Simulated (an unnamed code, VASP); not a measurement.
# Os2Au (Os-Au-Os stack, (100) layers) in two plane-wave programs, part 2 of 2

Aim: how closely do two programs agree when they are given the same cell, functional and k mesh? The cell is taken from a series of runs on this material, whose earlier steps may have relaxed, scaled, displaced or heated it; both programs get it as it stands.

VASP 6.6.1 and the unnamed code.

So far: Starting point; VASP: zone-centre phonons, PBE.

### Step 3. The unnamed code: zone-centre phonons, PBE

Level of this step: the unnamed code beside VASP: Kohn-Sham DFT, plane waves, PBE (unnamed code).

The unnamed code runs on its PAW soft_1 files.

The same cell, functional, mesh and smearing now go to the unnamed code, which takes its cutoff from its data sets.

The input, input.yaml:

```yaml
crystal:
  lattice:
    - [2.5747477386, 0.0, 0.0]
    - [0.0, 2.5747477386, 0.0]
    - [0.0, 0.0, 33.0437419873]
  atoms:
    - { symbol: Os, position: [0.0, 0.0, 0.1580361832] }
    - { symbol: Au, position: [0.5, 0.5, 0.2281823893] }
    - { symbol: Os, position: [0.0, 0.0, 0.2983285955] }
  periodic: [true, true, false]
kpoints:
  mp_grid: { grid: [16, 16, 1] }
hamiltonian:
  xc: pbe
  pseudopotentials: { kind: paw, paw: { folder: soft_1 } }
scf:
  occupations: { method: fermi_dirac, width: 0.1 }
output:
  eigenvalues: true
phonons:
  method: dfpt
  qpoints:
    - [0, 0, 0]
    - [0.0, 0.0625, 0.0]
    - [0.0, 0.1875, 0.0]
    - [0.0, 0.3125, 0.0]
    - [0.0, 0.4375, 0.0]
```

On the command line:

```sh
$ dft run input.yaml --threads 4 --pin off --max-ram 12288MiB --backend cpu --events-out ev --progress --plain --runs-dir out
```

Numbers of over 12 decimals in the logs are rounded to 6 here.

The log of the run:

```text
Warning: crystal.symmetry: narrowed to the stabiliser of the run's FFT grids — unitary ops 16 → 8. A phonons.method: dfpt run fills in the rows of the dynamical matrix that it does not solve by its symmetry operations, which is exact only for operations that map its FFT grids onto themselves: filled in by any other, the frequencies could depend on the order in which like atoms are typed, or, by more than the grids' own error, on where the crystal sits among the grids' points. Excluded: 8 operations. The run can therefore solve more perturbations, solve them on more k-points, or both, and cost more. [rest of the remark cut]
Engine: dft, aarch64-unknown-linux-gnu
Pseudopotentials: kind: paw
Pseudopotential: Os, paw, valence charge 16, recommended cutoff 420 eV (normal), soft_1/Os.paw
Pseudopotential: Au, paw, valence charge 19, recommended cutoff 420 eV (normal), soft_1/Au.paw
Functional definition: PBE
  parameter kappa = 0.804
  parameter beta = 0.066725
  exchange = pbe_x(kappa = kappa, mu = beta*pi^2/3)
  correlation = pbe_c(beta = beta)
Crystal: 3 atoms, lattice volume = 219.058 Å³
Basis set: ecut = 420 eV, 4331 PW (Γ), exchange–correlation on 36×36×450 points (8 copies of the dense FFT grid, shifted against one another)
Bands: 31, of which v1, the nominal top of the filled ones, is band 26 counted from 1 (25 counted from 0)
Symmetry: 16 space group operations
k-points: 45 of 256 (irreducible under 8 space group operations)
Non-local potential: Os, projectors of the file, l = 0: 3, l = 1: 2, l = 2: 2, l = 3: 1
Non-local potential: Au, projectors of the file, l = 0: 3, l = 1: 2, l = 2: 2, l = 3: 1
PAW form: soft (Blöchl's): semilocal exchange-correlation on the pseudo side does not see the compensation charge
PAW one-centre angular grid: Os, 590 points (default); XC on 64 Gauss nodes
PAW one-centre angular grid: Au, 590 points (default); XC on 64 Gauss nodes
Initial density: superposition of atomic densities (neutral atoms: chi_scale 0, normalization atom)
Initial wavefunctions: pseudopotential atomic-orbital guess
Functional: x = pbe(κ = 0.804, μ = 0.219515), c = pbe(β = 0.066725)
SCF iter   1: F=—  HF=-35920.289659 eV  |F-HF|=—  |Δ(HF+E_count)|=         —  Δρ=6.33e-2  dr2=2.82e1  ethr=3.10e-3  ⟨swp⟩=15.2  Hψ=10963  notcnv=0
preconditioner: auto → LDOS  [metal: Δε(μ)=0.028 eV  Ē_g=5.786 eV  σ=0.100 eV  W_gap=0.07  n_scr=22 (ndim 8)  ℏωp=13.0 eV  f_vac=0.728  D(μ)=4.09/eV (n_scr^D=18)  β→1.0]
SCF iter   2: F=—  HF=-35918.761550 eV  |F-HF|=—  |Δ(HF+E_count)|=    1.53e0  Δρ=2.75e-2  dr2=4.10e0  ethr=3.10e-3  ⟨swp⟩=3.7  Hψ=3881  notcnv=0  defer=5
SCF iter   3: F=—  HF=-35918.360028 eV  |F-HF|=—  |Δ(HF+E_count)|=   4.02e-1  Δρ=1.79e-2  dr2=1.08e0  ethr=3.10e-3  ⟨swp⟩=4.0  Hψ=3759  notcnv=0  defer=5
SCF iter   4: F=—  HF=-35918.111887 eV  |F-HF|=—  |Δ(HF+E_count)|=   2.48e-1  Δρ=3.66e-3  dr2=1.07e-1  ethr=2.12e-3  ⟨swp⟩=3.1  Hψ=3240  notcnv=0  defer=5
SCF iter   5: F=—  HF=-35918.106775 eV  |F-HF|=—  |Δ(HF+E_count)|=   5.11e-3  Δρ=1.36e-3  dr2=1.27e-2  ethr=2.09e-4  ⟨swp⟩=3.0  Hψ=2647  notcnv=0  defer=5
SCF iter   6: F=—  HF=-35918.105610 eV  |F-HF|=—  |Δ(HF+E_count)|=   1.16e-3  Δρ=2.48e-4  dr2=1.51e-4  ethr=2.49e-5  ⟨swp⟩=3.3  Hψ=2738  notcnv=0  defer=5
SCF iter   7: F=—  HF=-35918.105695 eV  |F-HF|=—  |Δ(HF+E_count)|=   8.47e-5  Δρ=1.05e-4  dr2=1.17e-5  ethr=2.96e-7  ⟨swp⟩=4.1  Hψ=3879  notcnv=0  defer=5
SCF iter   8: F=—  HF=-35918.105709 eV  |F-HF|=—  |Δ(HF+E_count)|=   1.43e-5  Δρ=3.20e-5  dr2=1.99e-6  ethr=2.29e-8  ⟨swp⟩=4.4  Hψ=3864  notcnv=0  defer=5
SCF iter   9: F=—  HF=-35918.105682 eV  |F-HF|=—  |Δ(HF+E_count)|=   2.76e-5  Δρ=6.22e-6  dr2=9.46e-8  ethr=3.90e-9  ⟨swp⟩=3.5  Hψ=2944  notcnv=0  defer=5
SCF iter  10: F=—  HF=-35918.105682 eV  |F-HF|=—  |Δ(HF+E_count)|=   1.26e-7  Δρ=1.63e-6  dr2=4.70e-9  ethr=1.86e-10  ⟨swp⟩=3.6  Hψ=3138  notcnv=0  defer=5
SCF iter  11: F=—  HF=-35918.105682 eV  |F-HF|=—  |Δ(HF+E_count)|=   1.08e-8  Δρ=3.12e-7  dr2=3.64e-10  ethr=9.22e-12  ⟨swp⟩=4.4  Hψ=3960  notcnv=0  defer=5
SCF iter  12: F=—  HF=-35918.105682 eV  |F-HF|=—  |Δ(HF+E_count)|=   3.20e-9  Δρ=9.16e-8  dr2=1.99e-11  ethr=1.00e-12  ⟨swp⟩=4.1  Hψ=3005  notcnv=0  defer=5
SCF iter  13: F=-35918.105682 eV  HF=-35918.105682 eV  |F-HF|=8.00e-11  |Δ(HF+E_count)|=  7.86e-10  Δρ=3.76e-8  dr2=3.90e-12  ethr=1.00e-12  ⟨swp⟩=16.8  Hψ=11453  notcnv=0
SCF 1 converged in 13 iterations: F = -35918.105682 eV  dr2 = 3.90e-12
  greatest PAW one-centre occupation: 1.000 electrons in one spin orbital (limit 2), on the Au atom at site 1 (counted from 0), in its partial waves of l = 0
NSCF: frozen V_eff on 45 k-points
NSCF: frozen V_eff on 81 k-points
DFPT response loops at q = (0, 0, 0) (fractional): preconditioner auto → none (partly filled bands, converged f_vac=0.732); β = 0.50; Broyden in place of MSR1
NSCF: frozen V_eff on 288 k-points
DFPT response loops at q = (0, 0.0625, 0) (fractional): mixed as the last ones told, above
NSCF: frozen V_eff on 288 k-points
DFPT response loops at q = (0, 0.1875, 0) (fractional): mixed as the last ones told, above
NSCF: frozen V_eff on 288 k-points
DFPT response loops at q = (0, 0.3125, 0) (fractional): mixed as the last ones told, above
NSCF: frozen V_eff on 288 k-points
DFPT response loops at q = (0, 0.4375, 0) (fractional): mixed as the last ones told, above
SCF converged after 13 iterations
Free energy (F): -35918.105682 eV
Harris-Foulkes:  -35918.105682 eV  (|F-HF|=8.00e-11)
Internal energy: -35917.966400 eV  (E = F + TS)
E sigma→0 (E₀):  -35918.036041 eV
Entropy (-TS):   -0.139282 eV (-46.427 meV/atom)
Fermi energy:    -5.743828 eV
--- Per-component energies (eV) ---
  E_band       = -1844.625520
  E_kinetic    = 1556.616572
  E_local      = -219930.980414  (includes V_loc(G=0)·N_el)
  E_nonlocal   = 494.413545
  E_hartree    = 108839.288785
  E_xc         = -678.416193
  E_vxc        = -747.714699  (∫ρ·V_xc dr)
  E_paw        = -27826.129960  (= ΣΔE_a)
  E_vpaw       = -895.541072  (= ΣTr[D̂ρ^β])
  E_aug_tail   = 0.002577  (compensation charges beyond the density's cutoff)
  E_ewald      = 101627.238688
  E_smearing   = -0.139282  (= −TS)
  E_closure    = -0.000000  (closes the sum)
  Σ components = -35918.105682   (vs F -35918.105682, Δ=0.00e0)
--- Band table (eV; the first three rows and the last of 45) ---
  k-point 0: bands = [... 22 lower, -7.9192, -6.7748, -5.5668, -5.0499, -5.0499, -4.6661, -4.6661, -3.3586, ... 1 higher]
  k-point 1: bands = [... 22 lower, -8.0160, -6.8698, -6.0301, -5.0198, -5.0125, -4.6601, -4.1832, -3.5007, ... 1 higher]
  k-point 2: bands = [... 22 lower, -8.1305, -7.1158, -6.7143, -4.9394, -4.8942, -4.6444, -3.9063, -3.8828, ... 1 higher]
  k-point 44: bands = [... 22 lower, -6.3254, -5.8746, -5.1797, -1.2357, -1.2357, -1.0507, -1.0505, 2.0199, ... 1 higher]
--- Phonons (Γ-DFPT): 6 representative perturbations + reference (Σ response iterations 32) ---
  ASR residual: 1.128e-3 → 0.000e0 eV/Å²; symmetrization residual: 1.639e-5 eV/Å²
  The last average, over the group as it would stand without the narrowing to the FFT grids, took up to 1.533e-6 eV/Å² of the zone centre's force constants
  ASR residual per site (eV/Å²): 1.13e-3 8.15e-5 1.13e-3
  Γ frequencies (cm⁻¹): 0.00 0.00 0.00 25.94 25.94 69.88 69.88 81.17 134.69
  non-analytic LO–TO correction: not included (Born effective charges unavailable; polar crystals: no LO–TO splitting at Γ)
--- Phonons (arbitrary-q DFPT): 5 explicit q-points ---
  q = [0, 0, 0] (of the zone-centre solve; hermiticity 3.79e-6, symmetrization 3.46e-12, taken by the last average 1.77e-7): -0.00 0.00 0.00 25.94 25.94 69.88 69.88 81.17 134.69
  q = [0, 0.0625, 0] (9 solved perturbations on 144 of 256 k-point pairs; hermiticity 8.59e-6, symmetrization 1.96e-9, taken by the last average 5.28e-7): -8.83 5.01 25.21 35.68 40.35 68.78 75.75 88.39 133.94
  q = [0, 0.1875, 0] (9 solved perturbations on 144 of 256 k-point pairs; hermiticity 1.02e-5, symmetrization 2.84e-9, taken by the last average 5.19e-7): -27.69 16.32 20.64 59.17 74.76 77.08 96.59 129.49 146.36
  q = [0, 0.3125, 0] (9 solved perturbations on 144 of 256 k-point pairs; hermiticity 9.74e-6, symmetrization 1.07e-9, taken by the last average 2.99e-7): -64.10 -62.78 -29.51 42.14 59.81 74.09 85.77 114.16 207.38
  q = [0, 0.4375, 0] (9 solved perturbations on 144 of 256 k-point pairs; hermiticity 2.64e-6, symmetrization 4.15e-10, taken by the last average 3.51e-7): -75.87 -62.80 -39.66 32.00 53.33 64.12 71.71 104.70 244.15
  sum rule: each row above includes the acoustic sum rule's correction from the zone centre's row sums; it moved no ω² by more than (1.27 cm⁻¹)²
```

It took 18 min on 4 threads of Arm Neoverse V2, shared host; peak memory 2.2 GiB.

### Step 4. Comparison

Known differences besides the potentials themselves: the unnamed code cuts the interaction across the vacuum, VASP repeats the sheet with a dipole correction (LDIPOL); the data sets hold 51 valence electrons in the unnamed code (on its PAW soft_1 files) and 27 in VASP; the cutoff is 420 eV in the unnamed code and 600 eV in VASP. Total energies have different zeros and are not compared.

Both answers:

```csv
quantity,unnamed code,VASP,difference
optical mode 1 to 2 (cm⁻¹),25.9,26.1,-0.2
optical mode 3 to 4 (cm⁻¹),69.9,69.8,+0.14 %
optical mode 5 (cm⁻¹),81.2,81.2,+0.00 %
optical mode 6 (cm⁻¹),134.7,135.2,-0.40 %
```

Modes are paired by rising frequency, not by their patterns, so a pair may set unlike modes beside each other; they are those without the splitting of longitudinal modes. Where the cell holds vacuum, a pressure given here is an average over it and none of the material.

### Step 5. Outcome

```
r.m.s. difference of the optical zone-centre modes, each program's sorted by frequency (zone-centre phonons, PBE) : 0.26 cm⁻¹
```

What this shows: The r.m.s. difference of the optical zone-centre modes, each program's sorted by frequency is 0.26 cm⁻¹ (zone-centre phonons, PBE). The data sets hold unlike numbers of valence electrons (51 in the unnamed code and 27 in VASP), so part of the differences may come from the potentials. How closely two codes agree says nothing of how well the functional describes the real material.

### Rerun: the dipole correction in a response run

The run discussed here is shown in an earlier part, not in this one.

The input of VASP's phonon run of Os2Au at PBE combines linear response (IBRION = 8) with the dipole correction (LDIPOL). VASP doesn't warn of that, but in this version the combination can spoil the modes that move atoms along the normal.

The rerun leaves the dipole correction out. Changes to INCAR:

```diff
-LDIPOL = .TRUE.
-IDIPOL = 3
-DIPOL = 0.5 0.5 0.228
-LVHAR = .TRUE.
-KPAR = 2
+KPAR = 4
```

KPAR shares the k points among the ranks. The runs of the test:

| run | LDIPOL |
| --- | --- |
| first run | on |
| rerun | off |
| finite displacements | on |

The modes in cm⁻¹, with imaginary ones negative and each column sorted, so that a row need not be the same vibration throughout:

| no. | first run | rerun | finite displacements | unnamed code, unchanged |
| --- | --- | --- | --- | --- |
| 1 | -0.6 | -0.1 | -0.1 | 0.0 |
| 2 | -0.1 | -0.1 | -0.1 | 0.0 |
| 3 | -0.1 | 0.0 | 0.0 | 0.0 |
| 4 | 26.1 | 26.1 | 25.9 | 25.9 |
| 5 | 26.1 | 26.1 | 25.9 | 25.9 |
| 6 | 69.8 | 69.8 | 69.7 | 69.9 |
| 7 | 69.8 | 69.8 | 69.7 | 69.9 |
| 8 | 81.2 | 81.3 | 81.3 | 81.2 |
| 9 | 135.2 | 135.3 | 135.2 | 134.7 |

Finite displacements (IBRION = 6) are an independent check, and do work with the dipole correction. Row by row, the rerun and that check differ by at most 0.3 cm⁻¹. Differences are taken before rounding. The first run was on 2 MPI ranks of Intel Xeon 6975P-C (Granite Rapids), shared host. The new runs used another build of VASP 6.6.1, on 4 MPI ranks of AMD EPYC (Zen 3) in a virtual machine, shared host.

Row by row, the first run and the rerun differ by at most 0.6 cm⁻¹. Row by row, the rerun and the unnamed code differ by at most 0.7 cm⁻¹. The other numbers above are still those of the first settings.

[Lines on the potential files, build, host, timing and source positions are cut from VASP's logs without a mark.]

[Logs are printed without paths, hosts, clocks, repeated set-up lines and the standing remarks that a program may print on its own settings, such as how far it seeks lower states.]

[Hosts, paths, dates, database ids (printed as entryN), source tags and the programs' standing remarks are cut or masked in the printed files.]

[VASP runs that did not converge can be left out without a line of their own.]
